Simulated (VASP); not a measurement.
# GaN: what moves the LDA gap besides the functional, part 2 of 2

How far does the LDA gap of GaN depend on cutoff, mesh and cell? The starting structure is a measured crystal structure from the Crystallography Open Database. The atoms were first relaxed with LDA in that cell, in a run that isn't shown, and the relaxed structure is the one below.

VASP 6.6.1.

Results so far: reference 1.867 eV; cell and atoms relaxed by LDA 2.104 eV; no band path 1.867 eV.

### Step 5. Bands with a cutoff of 640 eV

Level of this step: LDA; plane waves and PAW (Ga_d, N) (VASP).

Against step 2 the input has ENCUT = 640.

File INCAR:

```
SYSTEM = GaN
PREC = Accurate
ENCUT = 640
EDIFF = 1E-06
NELM = 100
ISMEAR = 0
SIGMA = 0.03
LREAL = .FALSE.
ALGO = Normal
GGA = CA
NBANDS = 32
LORBIT = 11
LWAVE = .FALSE.
LCHARG = .FALSE.
KPAR = 8
LASPH = .TRUE.
```

File POSCAR:

```
GaN
1.0
    3.1972000000      0.0000000000      0.0000000000
   -1.5986000000      2.7688564210      0.0000000000
    0.0000000000      0.0000000000      5.2070000000
Ga N
2 2
Direct
    0.3333333333      0.6666666667      0.0916875968
    0.6666666667      0.3333333333      0.5916875968
    0.3333333333      0.6666666667      0.4683124032
    0.6666666667      0.3333333333      0.9683124032
```

File KPOINTS:

```
Automatic mesh
0
Gamma
8 8 4
0 0 0
```

File KPOINTS_OPT:

```
Line mode
10
Line-mode
Reciprocal
  0.00000000   0.00000000   0.00000000 GAMMA
  0.50000000   0.00000000   0.00000000 M

  0.50000000   0.00000000   0.00000000 M
  0.33333333   0.33333333   0.00000000 K

  0.33333333   0.33333333   0.00000000 K
  0.00000000   0.00000000   0.00000000 GAMMA

  0.00000000   0.00000000   0.00000000 GAMMA
  0.00000000   0.00000000   0.50000000 A

  0.00000000   0.00000000   0.50000000 A
  0.50000000   0.00000000   0.50000000 L

  0.50000000   0.00000000   0.50000000 L
  0.33333333   0.33333333   0.50000000 H

  0.33333333   0.33333333   0.50000000 H
  0.00000000   0.00000000   0.50000000 A

  0.50000000   0.00000000   0.50000000 L
  0.50000000   0.00000000   0.00000000 M

  0.33333333   0.33333333   0.00000000 K
  0.33333333   0.33333333   0.50000000 H
```

Potentials, in the order of the species: Ga_d and N (LDA family, release 64).

Command:

```console
mpirun -np 8 vasp_std
```

What it wrote:

```text
[... set-up lines as in an earlier step ...]
 entering main loop
       N       E                     dE             d eps       ncg     rms          rms(c)
DAV:   1     0.316051804019E+03    0.31605E+03   -0.18848E+04  2408   0.235E+03
DAV:   2     0.128624761823E+02   -0.30319E+03   -0.27608E+03  1944   0.531E+02
DAV:   3    -0.304774180205E+02   -0.43340E+02   -0.42524E+02  2272   0.136E+02
DAV:   4    -0.318636130487E+02   -0.13862E+01   -0.13845E+01  2208   0.264E+01
[...]
DAV:  15    -0.278768804526E+02    0.36235E-05   -0.62697E-06  2208   0.172E-02    0.331E-02
DAV:  16    -0.278768791507E+02    0.13019E-05   -0.10157E-06  1184   0.618E-03    0.224E-02
DAV:  17    -0.278768782689E+02    0.88178E-06   -0.18745E-06  1656   0.755E-03
   1 F= -.27876878E+02 E0= -.27876878E+02  d E =-.882466E-25
 Start KPOINTS_OPT (optional k-point list driver)
k-point batch [1-30\90]
       N       E                     dE             ncg
DAV:   1     0.493431974972E+04   -0.27862E+05     2400
DAV:   2    -0.406556209340E+04   -0.89999E+04     1944
DAV:   3    -0.536119478249E+04   -0.12956E+04     2264
DAV:   4    -0.540249279199E+04   -0.41298E+02     2144
DAV:   5    -0.540305327270E+04   -0.56048E+00     2464
DAV:   6    -0.540307362278E+04   -0.20350E-01     2448
DAV:   7    -0.540307435081E+04   -0.72803E-03     2680
DAV:   8    -0.540307436327E+04   -0.12462E-04     1824
DAV:   9    -0.540307436373E+04   -0.46206E-06     1600
[...]
k-point batch [61-90\90]
       N       E                     dE             ncg
DAV:   1     0.484722939821E+04   -0.37740E+05     2408
DAV:   2    -0.414438239300E+04   -0.89916E+04     1928
DAV:   3    -0.544357371317E+04   -0.12992E+04     2256
DAV:   4    -0.548558800831E+04   -0.42014E+02     2208
DAV:   5    -0.548613626031E+04   -0.54825E+00     2304
DAV:   6    -0.548615525410E+04   -0.18994E-01     2536
DAV:   7    -0.548615606675E+04   -0.81265E-03     2640
DAV:   8    -0.548615607033E+04   -0.35821E-05     1920
DAV:   9    -0.548615607050E+04   -0.16889E-06     1480
```

It took 18 s on 8 MPI ranks of Intel Xeon Platinum 8488C (Sapphire Rapids), shared host; peak memory 1.9 GiB.

Parts of OUTCAR (step 5):

```text
  Total       -2.0249615     -2.0249615     -1.9469166      0.0000000      0.0000000      0.0000000
  in kB      -70.3832844    -70.3832844    -67.6706145      0.0000000      0.0000000      0.0000000
  external PRESSURE =     -69.4790611 kB  Pullay stress =       0.0000000 kB

 POSITION                                       TOTAL-FORCE (eV/Angst)
 -----------------------------------------------------------------------------------
     -0.00000      1.84590      0.47742         0.000000      0.000000     -0.003497
      1.59860      0.92295      3.08092        -0.000000      0.000000     -0.003497
     -0.00000      1.84590      2.43850         0.000000     -0.000000      0.003497
      1.59860      0.92295      5.04200        -0.000000      0.000000      0.003497
 -----------------------------------------------------------------------------------
    total drift:                               -0.000000     -0.000000     -0.000475

  FREE ENERGIE OF THE ION-ELECTRON SYSTEM (eV)
  ---------------------------------------------------
  free  energy   TOTEN  =       -27.8768782689 eV

  energy  without entropy=      -27.8768782689  energy(sigma->0) =      -27.87687827

[... 1 part as in an earlier step ...]

[... 2 further parts left out ...]
[key lines of the parts left out:]
E-fermi :   5.1798
```

With a cutoff of 640 eV the gap is 1.867 eV, +0.000 eV from the reference.

### Step 6. Bands with a 10×10×6 mesh

Against step 2 the input has a 10×10×6 mesh.

Edit INCAR of step 5 so:

```diff
@@ -2,3 +2,3 @@
 PREC = Accurate
-ENCUT = 640
+ENCUT = 460
 EDIFF = 1E-06
```

POSCAR is that of step 5.

File KPOINTS:

```
Automatic mesh
0
Gamma
10 10 6
0 0 0
```

KPOINTS_OPT is that of step 5.

Command:

```console
mpirun -np 8 vasp_std
```

What it wrote:

```text
[... set-up lines as in an earlier step ...]
 entering main loop
       N       E                     dE             d eps       ncg     rms          rms(c)
DAV:   1     0.278712266999E+03    0.27871E+03   -0.15256E+04  4448   0.193E+03
DAV:   2     0.695734719781E+01   -0.27175E+03   -0.24904E+03  3632   0.469E+02
DAV:   3    -0.307962770121E+02   -0.37754E+02   -0.37190E+02  4184   0.121E+02
DAV:   4    -0.318628968995E+02   -0.10666E+01   -0.10656E+01  4168   0.227E+01
[...]
DAV:  15    -0.278781675793E+02   -0.12491E-05   -0.13399E-05  5456   0.443E-02    0.590E-02
DAV:  16    -0.278781639582E+02    0.36211E-05   -0.14616E-06  2856   0.144E-02    0.288E-02
DAV:  17    -0.278781632528E+02    0.70542E-06   -0.11467E-06  2464   0.601E-03
   1 F= -.27878163E+02 E0= -.27878163E+02  d E =-.980522E-11
 Start KPOINTS_OPT (optional k-point list driver)
k-point batch [1-56\90]
       N       E                     dE             ncg
DAV:   1     0.726478535175E+04   -0.38435E+05     4392
DAV:   2    -0.779410239904E+04   -0.15059E+05     3608
DAV:   3    -0.986884470408E+04   -0.20747E+04     4288
DAV:   4    -0.992987390808E+04   -0.61029E+02     3936
DAV:   5    -0.993069101628E+04   -0.81711E+00     4384
DAV:   6    -0.993072246509E+04   -0.31449E-01     4824
DAV:   7    -0.993072324822E+04   -0.78313E-03     4680
DAV:   8    -0.993072325704E+04   -0.88189E-05     3336
DAV:   9    -0.993072325743E+04   -0.39025E-06     2856
k-point batch [57-90\90]
       N       E                     dE             ncg
DAV:   1     0.227319959043E+05   -0.38880E+05     2664
DAV:   2     0.134124098039E+05   -0.93196E+04     2232
DAV:   3     0.121234792039E+05   -0.12889E+04     2568
DAV:   4     0.120859499596E+05   -0.37529E+02     2496
DAV:   5     0.120854509327E+05   -0.49903E+00     2608
DAV:   6     0.120854313602E+05   -0.19573E-01     3056
DAV:   7     0.120854309146E+05   -0.44557E-03     2808
DAV:   8     0.120854309098E+05   -0.48015E-05     2048
DAV:   9     0.120854309096E+05   -0.21759E-06     1640
```

Wall time 11 s (8 MPI ranks); peak memory 1.8 GiB; 82 s of CPU time.

Parts of OUTCAR (step 6):

```text
  Total       -2.1685542     -2.1685542     -2.0821755      0.0000000      0.0000000      0.0000000
  in kB      -75.3742589    -75.3742589    -72.3719193      0.0000000      0.0000000      0.0000000
  external PRESSURE =     -74.3734790 kB  Pullay stress =       0.0000000 kB

 POSITION                                       TOTAL-FORCE (eV/Angst)
 -----------------------------------------------------------------------------------
     -0.00000      1.84590      0.47742         0.000000     -0.000000     -0.003347
      1.59860      0.92295      3.08092        -0.000000      0.000000     -0.003347
     -0.00000      1.84590      2.43850        -0.000000      0.000000      0.003347
      1.59860      0.92295      5.04200         0.000000     -0.000000      0.003347
 -----------------------------------------------------------------------------------
    total drift:                               -0.000000      0.000000      0.001245

  FREE ENERGIE OF THE ION-ELECTRON SYSTEM (eV)
  ---------------------------------------------------
  free  energy   TOTEN  =       -27.8781632528 eV

  energy  without entropy=      -27.8781632528  energy(sigma->0) =      -27.87816325

[... 1 part as in an earlier step ...]

[... 2 further parts left out ...]
[key lines of the parts left out:]
E-fermi :   5.0877
```

With a 10×10×6 mesh the gap is 1.867 eV, +0.000 eV from the reference.

### Step 7. The runs compared

```csv
run,gap (eV),change (eV),core minutes
reference,1.867,-,1.25
cell and atoms relaxed by LDA,2.104,0.237,1.15
no band path,1.867,0.0,0.587
a cutoff of 640 eV,1.867,0.0,2.37
a 10×10×6 mesh,1.867,0.0,1.47
```

Core minutes are wall time times ranks of the run shown, on a shared host.

### Step 8. What came out

```
reference gap                          : 1.867 eV
gap with cell and atoms relaxed by LDA : 2.104 eV
gap with no band path                  : 1.867 eV
gap with a cutoff of 640 eV            : 1.867 eV
gap with a 10×10×6 mesh                : 1.867 eV
```

What this shows: Among the runs that read a gap along the path, the one with cell and atoms relaxed by LDA moves it most, by +0.237 eV. On finer settings it changes by +0.000 eV with a cutoff of 640 eV and +0.000 eV with a 10×10×6 mesh. The functional's own error isn't tested here. Further runs on this material are not shown.

### Correction: the frequency grid was too coarse

The input and log of the run discussed here aren't shown above.

VASP gave no warning about it, but the frequency grid of the run of G0W0 on LDA for GaN with 216 bands and a gap of 3.008 eV is coarse. With NOMEGA = 40 and the range left to VASP, the grid reaches 206 eV, and near 10 eV its points lie 0.66 eV apart. A coarse grid also brings a wide broadening, because the default CSHIFT goes as OMEGAMAX/NOMEGA, and that shifts the quasiparticle levels.

The cure is more frequencies, with the end of the grid's dense part (OMEGAMAX) set by hand. CSHIFT is fixed as well, or the broadening would change with every grid. After a fresh ground state and empty bands, the GW step runs with these changes:

```diff
-NOMEGA = 40
+NOMEGA = 384
+MAXMEM = 1400
+OMEGAMAX = 30
+CSHIFT = 0.2
```

MAXMEM only caps each rank's memory. Started by `mpirun -np 8 vasp_std`, it gives these band edges in OUTCAR:

```text
 k-point   1 :       0.0000    0.0000    0.0000
  band No.  KS-energies  QP-energies   sigma(KS)   V_xc(KS)     V^pw_x(r,r')   Z            occupation Imag(sigma)
    ...
     18       4.7975       4.4002     -18.3807     -17.8496     -21.4000       0.7481       2.0000       0.0198
     19       6.6514       7.3546     -12.7924     -13.7017      -8.8933       0.7733       0.0000      -0.0527
```

The series that tests it:

| run | NOMEGA | OMEGAMAX (eV) | CSHIFT (eV) | spacing near 10 eV (eV) | gap (eV) | wall time |
| --- | --- | --- | --- | --- | --- | --- |
| first run | 40 | default | default | 0.66 | 3.008 | 36 s |
| the same again | 40 | default | default | 0.66 | 3.008 | 61 s |
| test | 192 | 30 | 0.4 | 0.30 | 2.978 | 75 s |
| test | 192 | 30 | 0.2 | 0.30 | 2.953 | 77 s |
| rerun | 384 | 30 | 0.2 | 0.15 | 2.954 | 1.7 min |

Doubling the grid from 192 to 384 points moves the gap by 2 meV. Halving the broadening from 0.4 to 0.2 eV moves it by 25 meV. That leaves about 0.02 eV of doubt from the frequency integration. Differences are taken before rounding. The first run was on 8 MPI ranks of Intel Xeon Platinum 8488C (Sapphire Rapids), shared host. The new runs used another build of VASP 6.6.1, on 8 MPI ranks of AMD EPYC (Zen 4) in a virtual machine, shared host.

The quasiparticle gap on this mesh is 2.95 eV, not 3.01 eV: the first grid put it 0.05 eV (2 %) too high. Anything else that rests on VASP's first quasiparticle levels still carries the first grid's error. The reruns keep the bands, response cutoff and k mesh of the first, so they say nothing about convergence in those.

[Lines on the potential files, build, host, timing and source positions are cut from VASP's logs without a mark.]

[Logs are printed without paths, hosts, clocks, repeated set-up lines and the standing remarks that a program may print on its own settings, such as how far it seeks lower states.]

[Hosts, paths, dates, database ids (printed as entryN), source tags and the programs' standing remarks are cut or masked in the printed files.]
